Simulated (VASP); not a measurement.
**MgSiN: single point with PBE**

MgSiN:

```
CELL_PARAMETERS angstrom
0.00000 3.06705 0.00000
0.00000 0.00000 3.82479
6.13377 0.00000 0.00000
ATOMIC_POSITIONS crystal
Mg 0.00000 0.00000 0.50000
Mg 0.00000 0.00000 0.00000
Si 0.50000 0.50000 0.25000
Si 0.50000 0.50000 0.75000
N 0.50000 0.00000 0.25000
N 0.50000 0.00000 0.75000
```

```
Program                : VASP 6.6.1
Task                   : single point
Functional             : PBE
Potentials or basis    : VASP PAW PBE potentials, release 64 (Mg_sv, Si, N)
Cutoff                 : 600 eV
k mesh                 : 8 × 6 × 4
Occupations            : gaussian, width 0.2 eV
Spin                   : no spin polarisation
Dipole correction      : no
Further INCAR settings : ALGO = Normal; EDIFF = 1e-06; NBANDS = 28
```

```
Pressure               : 0.0 GPa
Band gap on the k mesh : zero (band 19 reaches 9.26 eV, above the bottom of band 20 at 5.83 eV)
```

Stress tensor (GPa, compression positive):
```
 0.05  0.00  0.00
 0.00  0.05  0.00
 0.00  0.00 -0.24
```

Levels at points of the mesh, in eV from the Fermi level:
```tsv
k point	band 16	band 17	band 18	band 19	band 20	band 21	band 22	band 23
(0.00, 0.00, 0.00)	-2.95	-2.95	-2.65	-0.69	3.55	4.26	4.37	5.63
(0.50, 0.00, 0.00)	-4.05	-2.65	-1.07	-0.69	-0.14	1.04	1.04	3.55
(0.00, 0.50, 0.00)	-2.54	-2.37	-0.86	1.02	2.37	3.39	3.39	5.20
(0.50, 0.50, 0.00)	-4.70	-2.54	-2.54	-2.37	1.02	1.17	3.90	4.52
(0.00, 0.00, 0.50)	-4.50	-2.80	-2.80	1.69	1.69	5.11	5.11	5.22
(0.50, 0.00, 0.50)	-5.12	-2.47	-2.47	-0.37	-0.37	3.48	3.48	3.70
(0.00, 0.50, 0.50)	-2.46	-2.45	-2.45	1.18	1.18	3.84	3.84	4.09
(0.50, 0.50, 0.50)	-3.99	-3.92	-3.92	-0.62	-0.62	4.06	4.06	4.38
```

Run time: 120 s on 1 thread of Intel(R) Xeon(R) Platinum 8259CL CPU @ 2.50GHz (Skylake/Cascade Lake), with other jobs on the host, peak memory 0.28 GiB.

Caveat: the cutoff is under 1.25 times the usual one of these potentials, so pressure, stress and relaxed cells hold a basis-set (Pulay) error.

Checking the settings:

A setting needs another look in the VASP run above. ENCUT = 600 eV leaves little margin over the default cutoff (ENMAX) of the Mg_sv potential. An incomplete basis shows most in the stress, where it acts as a false pressure (Pulay stress), and so also in a relaxed cell. The usual choice for stresses is about 1.3 times the largest ENMAX.

So the calculation was run again with this line in the INCAR, and nothing else changed:

```
ENCUT = 650
```

|  | first run | second run |
| --- | --- | --- |
| pressure (GPa) | -0.04 | -0.21 |

Here the changes are small in absolute terms, which could only be known by checking.

Both runs used VASP 6.6.1, the later one in a build with local bug fixes that don't change this comparison. The second took 86 s on one core of an Intel Xeon 6975P-C, on a shared host.

The run was launched with:

```sh
cat potpaw_PBE.64/Mg_sv/POTCAR potpaw_PBE.64/Si/POTCAR potpaw_PBE.64/N/POTCAR > POTCAR
mpirun -np 1 vasp_std > vasp.out
```
